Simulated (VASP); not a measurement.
# CuCl (Nantokite): structure and properties in VASP

What structure does CuCl (Nantokite) take at this level, and what are its properties? The steps: relaxing cell and atoms (PBE + D3(BJ)), second relaxation, density, ELF and potential (PBE + D3(BJ)), bands along the symmetry lines (PBE + D3(BJ)), total and projected DOS (PBE + D3(BJ)), zone-centre phonons (PBE + D3(BJ)), optical spectrum (PBE + D3(BJ)) and band structure (PBE + D3(BJ)), changed input. The start is a cell from a database of measured crystal structures.

Program: VASP 6.6.1. Level of theory: PBE with D3(BJ); plane waves and PAW (Cu, Cl). Results are calculated unless marked as measured.

The database entry behind the starting cell differs from later determinations by our own check (0.1 to 0.3 % short, probably kX units), so it need not match the best structure at ambient conditions.

### 1. The starting structure

Before any relaxation, the start is as follows. The structure is cubic, space group F-43m (No. 216). Conventional cell: a = 5.406 Å, b = 5.406 Å, c = 5.406 Å, α = 90.00°, β = 90.00°, γ = 90.00°. Nearest to Cu lie 4 Cl at 2.34 Å. Cl has 4 Cu at 2.34 Å nearest. Farther neighbours and most contacts between anions are not listed.

### 2. Relaxing cell and atoms (PBE + D3(BJ))

Properties are meant for the cell that this level of theory prefers, so cell and atoms are relaxed first (ISIF = 3) until forces and stress are small; EDIFFG sets the threshold. PBE, the usual starting point, adds the gradient of the density. A dispersion term adds the long-range attraction that semilocal functionals lack. D3 with Becke-Johnson damping keeps a finite attraction at short range.

INCAR

```
SYSTEM = CuCl
PREC = Accurate
ENCUT = 400
EDIFF = 1E-06
NELM = 100
ISMEAR = 0
SIGMA = 0.05
LREAL = .FALSE.
ALGO = Normal
GGA = PE
IVDW = 12
NBANDS = 15
LASPH = .TRUE.
LORBIT = 11
LWAVE = .FALSE.
LCHARG = .FALSE.
KPAR = 2
IBRION = 2
NSW = 60
ISIF = 3
EDIFFG = -0.01
```

POSCAR

```
CuCl
1.0
    0.0000000000      2.7028500000      2.7028500000
    2.7028500000      0.0000000000      2.7028500000
    2.7028500000      2.7028500000      0.0000000000
Cu Cl
1 1
Direct
    0.0000000000      0.0000000000      0.0000000000
    0.2500000000      0.2500000000      0.2500000000
```

KPOINTS

```
Automatic mesh
0
Gamma
7 7 7
0 0 0
```

Potentials, in the order of the species: Cu and Cl (PBE family, release 64).

Run with:

```bash
> mpirun -np 2 vasp_std
```

Output:

```text
[banner, memory and clock lines left out]
running    2 mpi-ranks, on    1 nodes
 distrk:  each k-point on    1 cores,    2 groups
 distr:  one band on    1 cores,    1 groups

 POSCAR found type information on POSCAR CuCl
 POSCAR found :  2 types and       2 ions
 LDA part: xc-table for (Slater+PW92), standard interpolation
 POSCAR, INCAR and KPOINTS ok, starting setup
 FFT: planning ... GRIDC
 FFT: planning ... GRID_SOFT
 FFT: planning ... GRID
 WAVECAR not read
 entering main loop
       N       E                     dE             d eps       ncg     rms          rms(c)
DAV:   1     0.107362801298E+03    0.10736E+03   -0.73196E+03   600   0.118E+03
DAV:   2     0.138349645815E+01   -0.10598E+03   -0.96976E+02   650   0.249E+02
DAV:   3    -0.635215755657E+01   -0.77357E+01   -0.76361E+01   803   0.745E+01
DAV:   4    -0.654298627146E+01   -0.19083E+00   -0.19073E+00   692   0.116E+01
DAV:   5    -0.655095469506E+01   -0.79684E-02   -0.79681E-02   852   0.259E+00    0.527E+00
DAV:   6    -0.641883974426E+01    0.13211E+00   -0.15034E+00   733   0.334E+01    0.313E+00
DAV:   7    -0.634272528231E+01    0.76114E-01   -0.47244E-01   649   0.184E+01    0.185E+00
DAV:   8    -0.634118891126E+01    0.15364E-02   -0.13281E-02   947   0.118E+00    0.689E-01
DAV:   9    -0.634106411255E+01    0.12480E-03   -0.33093E-03   807   0.152E+00    0.653E-02
DAV:  10    -0.634111104057E+01   -0.46928E-04   -0.45644E-04   968   0.438E-01    0.323E-02
DAV:  11    -0.634116367167E+01   -0.52631E-04   -0.97221E-05   789   0.118E-01    0.155E-02
DAV:  12    -0.634116148721E+01    0.21845E-05   -0.49744E-06   921   0.340E-02    0.814E-03
DAV:  13    -0.634116158300E+01   -0.95792E-07   -0.15688E-06   637   0.220E-02
   1 F= -.69027473E+01 E0= -.69027473E+01  d E =-.690275E+01
 curvature:   0.00 expect dE= 0.000E+00 dE for cont linesearch  0.000E+00
 trial: gam= 0.00000 g(F)=  0.930E-45 g(S)=  0.212E-01 ort = 0.000E+00 (trialstep = 0.100E+01)
 search vector abs. value=  0.212E-01
 bond charge predicted
       N       E                     dE             d eps       ncg     rms          rms(c)
DAV:   1    -0.678330765313E+01   -0.44215E+00   -0.62178E+00   600   0.505E+01    0.566E+00
DAV:   2    -0.653194557530E+01    0.25136E+00   -0.37218E+00   600   0.514E+01    0.233E+00
DAV:   3    -0.633567852241E+01    0.19627E+00   -0.71967E-01   600   0.287E+01    0.755E-01
DAV:   4    -0.633073657827E+01    0.49419E-02   -0.53007E-02   940   0.180E+00    0.519E-01
DAV:   5    -0.632861327583E+01    0.21233E-02   -0.91484E-03   769   0.307E+00    0.165E-01
DAV:   6    -0.632794563241E+01    0.66764E-03   -0.26827E-03   820   0.104E+00    0.786E-02
DAV:   7    -0.632789923616E+01    0.46396E-04   -0.15862E-04   805   0.162E-01    0.313E-02
DAV:   8    -0.632789176117E+01    0.74750E-05   -0.53363E-05   947   0.202E-01    0.127E-02
DAV:   9    -0.632789005493E+01    0.17062E-05   -0.69612E-06   914   0.529E-02    0.810E-03
DAV:  10    -0.632788997158E+01    0.83354E-07   -0.11087E-06   380   0.221E-02
   2 F= -.69143401E+01 E0= -.69143401E+01  d E =-.115928E-01
 trial-energy change:   -0.011593  1 .order   -0.011207   -0.021219   -0.001194
 step:   1.0532(harm=  1.0596)  dis= 0.00000  next Energy=    -6.914372 (dE=-0.116E-01)
 bond charge predicted
       N       E                     dE             d eps       ncg     rms          rms(c)
DAV:   1    -0.632780317224E+01    0.86883E-04   -0.18000E-02   600   0.282E+00    0.274E-01
DAV:   2    -0.632694966812E+01    0.85350E-03   -0.81955E-03   600   0.250E+00    0.941E-02
DAV:   3    -0.632661065017E+01    0.33902E-03   -0.14396E-03   607   0.118E+00    0.467E-02
DAV:   4    -0.632658384032E+01    0.26810E-04   -0.10566E-04   946   0.111E-01    0.231E-02
DAV:   5    -0.632658168923E+01    0.21511E-05   -0.13720E-05   957   0.921E-02    0.756E-03
DAV:   6    -0.632657993927E+01    0.17500E-05   -0.37681E-06   928   0.305E-02    0.205E-03
DAV:   7    -0.632657989722E+01    0.42050E-07   -0.23138E-07   314   0.480E-03
   3 F= -.69143859E+01 E0= -.69143859E+01  d E =-.116385E-01
 curvature:  -0.52 expect dE=-0.484E-06 dE for cont linesearch -0.484E-06
 trial: gam=-0.00656 g(F)=  0.738E-45 g(S)=  0.925E-06 ort = 0.140E-03 (trialstep = 0.101E+01)
 search vector abs. value=  0.140E-09
 reached required accuracy - stopping structural energy minimisation
```

Wall time 18 s (2 MPI ranks of Intel Xeon Platinum 8259CL at 2.50GHz (Skylake/Cascade Lake), shared host); peak memory 0.31 GiB; 30 s of CPU time.

The logs omit lines about the potential files and the build; timing stands in the text.

OUTCAR, selected parts (step 2):

```text
ion  position               nearest neighbor table
   1  0.000  0.000  0.000-   2 2.34   2 2.34   2 2.34   2 2.34
   2  0.250  0.250  0.250-   1 2.34   1 2.34   1 2.34   1 2.34

  LATTYP: Found a face centered cubic cell.
 ALAT       =     5.4057000000

 Subroutine GETGRP returns: Found 24 space group operations
 (whereof 24 operations were pure point group operations)

The static configuration has the point symmetry T_d .

 Found     20 irreducible k-points:

   k-points           NKPTS =     20   k-points in BZ     NKDIM =     20   number of bands    NBANDS=     15

   dimension x,y,z NGX =    28 NGY =   28 NGZ =   28
   dimension x,y,z NGXF=    56 NGYF=   56 NGZF=   56

   ENCUT  =  400.0 eV  29.40 Ry    5.42 a.u.   6.23  6.23  6.23*2*pi/ulx,y,z

   NELECT =      18.0000    total number of electrons

 k-points in reciprocal lattice and weights: Automatic mesh
   0.00000000  0.00000000  0.00000000       0.003
   0.14285714  0.00000000  0.00000000       0.023
   0.28571429  0.00000000  0.00000000       0.023
   0.42857143  0.00000000  0.00000000       0.023
   0.14285714  0.14285714  0.00000000       0.017
   0.28571429  0.14285714  0.00000000       0.070
   0.42857143  0.14285714  0.00000000       0.070
  -0.42857143  0.14285714  0.00000000       0.070
  -0.28571429  0.14285714  0.00000000       0.070
[...]
-0.42857143  0.42857143  0.14285714       0.070
  -0.28571429  0.42857143  0.14285714       0.070

 Edisp (eV)   -0.58645

 average (electrostatic) potential at core
       1 -65.7105       2 -92.8289

 E-fermi :   4.6015

 k-point     1 :       0.0000    0.0000    0.0000
  band No.  band energies     occupation
    ...
      5       2.7118      2.00000
      6       2.7118      2.00000
      7       4.3437      2.00000
      8       4.3437      2.00000
      9       4.3437      2.00000
     10       4.9728      0.00000
     11      11.0856      0.00000
     12      11.0856      0.00000
     13      11.0856      0.00000
     14      16.1587      0.00000
    ...

 k-point     2 :       0.1429    0.0000    0.0000
  band No.  band energies     occupation
    ...
      5       2.7002      2.00000
      6       2.7002      2.00000
      7       3.8720      2.00000
      8       4.2403      2.00000
      9       4.2403      2.00000
     10       5.8009      0.00000
     11      10.6801      0.00000
     12      11.3512      0.00000
     13      11.3512      0.00000
     14      15.5135      0.00000
    ...

 k-point     3 :       0.2857    0.0000    0.0000
  band No.  band energies     occupation
    ...
      5       2.7110      2.00000
      6       2.7110      2.00000
      7       3.2910      2.00000
      8       3.9948      2.00000
      9       3.9948      2.00000
     10       6.8916      0.00000
     11      10.5148      0.00000
     12      11.6454      0.00000
     13      11.6454      0.00000
     14      15.5423      0.00000
    ...

 Edisp (eV)   -0.58781

  Total      -0.00358    -0.00358    -0.00358    -0.00000    -0.00000     0.00000
  in kB      -0.15121    -0.15121    -0.15121    -0.00000    -0.00000     0.00000
  external pressure =       -0.15 kB  Pullay stress =        0.00 kB

  energy-cutoff  :      400.00
  volume of cell :       37.88
      direct lattice vectors                 reciprocal lattice vectors
     0.000000000  2.665668560  2.665668560    -0.187570206  0.187570206  0.187570206
     2.665668560  0.000000000  2.665668560     0.187570206 -0.187570206  0.187570206
     2.665668560  2.665668560  0.000000000     0.187570206  0.187570206 -0.187570206

 POSITION                                       TOTAL-FORCE (eV/Angst)
 -----------------------------------------------------------------------------------
      0.00000      0.00000      0.00000         0.000000      0.000000      0.000000
      1.33283      1.33283      1.33283        -0.000000     -0.000000     -0.000000
 -----------------------------------------------------------------------------------
    total drift:                               -0.000000     -0.000000     -0.000000

  FREE ENERGIE OF THE ION-ELECTRON SYSTEM (eV)
  ---------------------------------------------------
  free  energy   TOTEN  =        -6.9143858645 eV

  energy  without entropy=       -6.9143858645  energy(sigma->0) =       -6.91438586

 reached required accuracy - stopping structural energy minimisation

 total charge
# of ion       s       p       d       tot
------------------------------------------
    1        0.289   0.281   9.385   9.956
    2        1.585   3.513   0.000   5.098
--------------------------------------------------
tot          1.875   3.795   9.385  15.054

[... 3 further parts left out ...]
```

CONTCAR:

```
CuCl
   1.00000000000000
     0.0000000000000000    2.6656685602783741    2.6656685602783741
     2.6656685602783741    0.0000000000000000    2.6656685602783741
     2.6656685602783741    2.6656685602783741    0.0000000000000000
  Cu              Cl
     1     1
Direct
     0.0000000000000000    0.0000000000000000    0.0000000000000000
     0.2500000000000000    0.2500000000000000    0.2500000000000000
```

The gap is read on the k-mesh alone, so it is an upper bound where the band edges lie off the mesh. The run keeps the 24 symmetry operations of its start, so it cannot find a distortion of lower symmetry.

Step by step:

```
step  energy less that of the first step (eV)  largest force (eV/Å)  pressure (GPa)  volume (Å³)
   1                                   0.0000                0.0000           -2.20        39.49
   2                                  -0.0116                0.0000           -0.13        37.96
   3                                  -0.0116                0.0000           -0.02        37.88
```

```csv
"conventional cell, symmetrised",before,after,change
a (Å),5.406,5.331,-1.4 %
b (Å),5.406,5.331,-1.4 %
c (Å),5.406,5.331,-1.4 %
volume (Å³/atom),19.75,18.94,-4.1 %
```

The relaxed structure:

```cif
data_structure
_symmetry_space_group_name_H-M 'P 1'
_symmetry_Int_Tables_number 1
_cell_length_a 3.7698
_cell_length_b 3.7698
_cell_length_c 3.7698
_cell_angle_alpha 60.000
_cell_angle_beta 60.000
_cell_angle_gamma 60.000
_cell_volume 37.88
loop_
_atom_site_label
_atom_site_type_symbol
_atom_site_fract_x
_atom_site_fract_y
_atom_site_fract_z
_atom_site_occupancy
Cu1 Cu 0.00000 0.00000 0.00000 1
Cl2 Cl 0.25000 0.25000 0.25000 1
```

Numbers from this step:

| Property | Result |
| --- | --- |
| electrons | 18 |
| bands | 15 |
| irreducible k-points | 20 |
| symmetry operations | 24 |
| free energy (TOTEN) | -6.914 eV |
| Fermi energy | 4.601 eV |
| pressure | -0.01512 GPa |
| metallic | no |
| valence top at k | 0, 0, 0 |
| conduction bottom at k | 0, 0, 0 |
| least direct gap at k | 0, 0, 0 |
| SCF cycles over all ionic steps | 30 |
| gap on the k-mesh | 0.6291 eV |
| least direct gap on the k-mesh | 0.6291 eV |

It ends with forces that vanish by symmetry and a pressure of -0.02 GPa. The volume lies -4.1 % from that of the database's start, which holds the thermal and zero-point expansion of its experiment.

### 3. Second relaxation

The basis stayed that of the start cell while the cell moved. A rerun from the cell reached resets it; the error of the finite cutoff stays.

INCAR is that of step 2.

POSCAR

```
CuCl
1.0
    0.0000000000      2.6656685603      2.6656685603
    2.6656685603      0.0000000000      2.6656685603
    2.6656685603      2.6656685603      0.0000000000
Cu Cl
1 1
Direct
    0.0000000000      0.0000000000      0.0000000000
    0.2500000000      0.2500000000      0.2500000000
```

KPOINTS is that of step 2.

Run with:

```bash
> mpirun -np 2 vasp_std
```

Output:

```text
[... set-up lines as in an earlier step ...]
 entering main loop
       N       E                     dE             d eps       ncg     rms          rms(c)
DAV:   1     0.979481824534E+02    0.97948E+02   -0.74044E+03   624   0.123E+03
DAV:   2     0.390212601644E+00   -0.97558E+02   -0.89912E+02   670   0.244E+02
DAV:   3    -0.636751899230E+01   -0.67577E+01   -0.66615E+01   754   0.688E+01
DAV:   4    -0.654087180729E+01   -0.17335E+00   -0.17320E+00   756   0.111E+01
DAV:   5    -0.654792365395E+01   -0.70518E-02   -0.70516E-02   817   0.233E+00    0.560E+00
DAV:   6    -0.641063750143E+01    0.13729E+00   -0.16518E+00   726   0.359E+01    0.334E+00
DAV:   7    -0.632460131608E+01    0.86036E-01   -0.51155E-01   656   0.198E+01    0.196E+00
DAV:   8    -0.632285416027E+01    0.17472E-02   -0.14804E-02   939   0.120E+00    0.719E-01
DAV:   9    -0.632256503749E+01    0.28912E-03   -0.36494E-03   790   0.170E+00    0.679E-02
DAV:  10    -0.632260119364E+01   -0.36156E-04   -0.48367E-04   960   0.443E-01    0.349E-02
DAV:  11    -0.632265213534E+01   -0.50942E-04   -0.10333E-04   850   0.138E-01    0.183E-02
DAV:  12    -0.632264918240E+01    0.29529E-05   -0.67597E-06   956   0.373E-02    0.991E-03
DAV:  13    -0.632264914468E+01    0.37724E-07   -0.21633E-06   733   0.281E-02
   1 F= -.69104551E+01 E0= -.69104551E+01  d E =-.691046E+01
 curvature:   0.00 expect dE= 0.000E+00 dE for cont linesearch  0.000E+00
 trial: gam= 0.00000 g(F)=  0.403E-45 g(S)=  0.622E-06 ort = 0.000E+00 (trialstep = 0.100E+01)
 search vector abs. value=  0.622E-06
 reached required accuracy - stopping structural energy minimisation
```

It took 8.2 s on 2 MPI ranks; peak memory 0.29 GiB; 14 s of CPU time.

OUTCAR, selected parts (step 3):

```text
  LATTYP: Found a face centered cubic cell.
 ALAT       =     5.3313371206

The static configuration has the point symmetry T_d .

 Found     20 irreducible k-points:

   ENCUT  =  400.0 eV  29.40 Ry    5.42 a.u.   6.15  6.15  6.15*2*pi/ulx,y,z

   NELECT =      18.0000    total number of electrons

 E-fermi :   4.6014

 k-point     1 :       0.0000    0.0000    0.0000
  band No.  band energies     occupation
    ...
      5       2.7123      2.00000
      6       2.7123      2.00000
      7       4.3445      2.00000
      8       4.3445      2.00000
      9       4.3445      2.00000
     10       4.9724      0.00000
     11      11.0855      0.00000
     12      11.0855      0.00000
     13      11.0855      0.00000
     14      16.1590      0.00000
    ...

 k-point     2 :       0.1429    0.0000    0.0000
  band No.  band energies     occupation
    ...
      5       2.7007      2.00000
      6       2.7007      2.00000
      7       3.8725      2.00000
      8       4.2410      2.00000
      9       4.2410      2.00000
     10       5.8005      0.00000
     11      10.6799      0.00000
     12      11.3511      0.00000
     13      11.3511      0.00000
     14      15.5136      0.00000
    ...

 Edisp (eV)   -0.58781

  Total      -0.00293    -0.00293    -0.00293     0.00000     0.00000     0.00000
  in kB      -0.12400    -0.12400    -0.12400     0.00000     0.00000     0.00000
  external pressure =       -0.12 kB  Pullay stress =        0.00 kB

 POSITION                                       TOTAL-FORCE (eV/Angst)
 -----------------------------------------------------------------------------------
      0.00000      0.00000      0.00000        -0.000000      0.000000      0.000000
      1.33283      1.33283      1.33283         0.000000     -0.000000     -0.000000
 -----------------------------------------------------------------------------------
    total drift:                               -0.000000     -0.000000     -0.000000

  FREE ENERGIE OF THE ION-ELECTRON SYSTEM (eV)
  ---------------------------------------------------
  free  energy   TOTEN  =        -6.9104551120 eV

  energy  without entropy=       -6.9104551120  energy(sigma->0) =       -6.91045511

 total charge
# of ion       s       p       d       tot
------------------------------------------
    1        0.290   0.281   9.384   9.955
    2        1.585   3.513   0.000   5.098
--------------------------------------------------
tot          1.875   3.794   9.384  15.053

[... 6 parts as in an earlier step ...]

[... 6 further parts left out ...]
```

CONTCAR:

```
CuCl
   1.00000000000000
     0.0000000000000000    2.6656685602999999    2.6656685602999999
     2.6656685602999999    0.0000000000000000    2.6656685602999999
     2.6656685602999999    2.6656685602999999    0.0000000000000000
  Cu              Cl
     1     1
Direct
     0.0000000000000000    0.0000000000000000    0.0000000000000000
     0.2500000000000000    0.2500000000000000    0.2500000000000000
```

Little changed from the start: no atom moved by 0.005 Å and no cell edge by 0.1 %.

This step gave:

| Quantity | Value |
| --- | --- |
| free energy (TOTEN) | -6.910 eV |
| pressure | -0.0124 GPa |
| SCF cycles over all ionic steps | 13 |
| gap on the k-mesh | 0.6279 eV |
| least direct gap on the k-mesh | 0.6279 eV |

It ends with forces that vanish by symmetry and a pressure of -0.01 GPa. The volume moved by under 0.01 %: the run met its threshold at the first step.

(Part 1 of 4 ends here.)

[Lines on the potential files, build, host, timing and source positions are cut from VASP's logs without a mark.]

[Logs are printed without paths, hosts, clocks, repeated set-up lines and the standing remarks that a program may print on its own settings, such as how far it seeks lower states.]

[Hosts, paths, dates, database ids (printed as entryN), source tags and the programs' standing remarks are cut or masked in the printed files.]

[In band tables of VASP the shares of atoms and orbitals are scaled to a sum of 1 inside the atoms' spheres.]
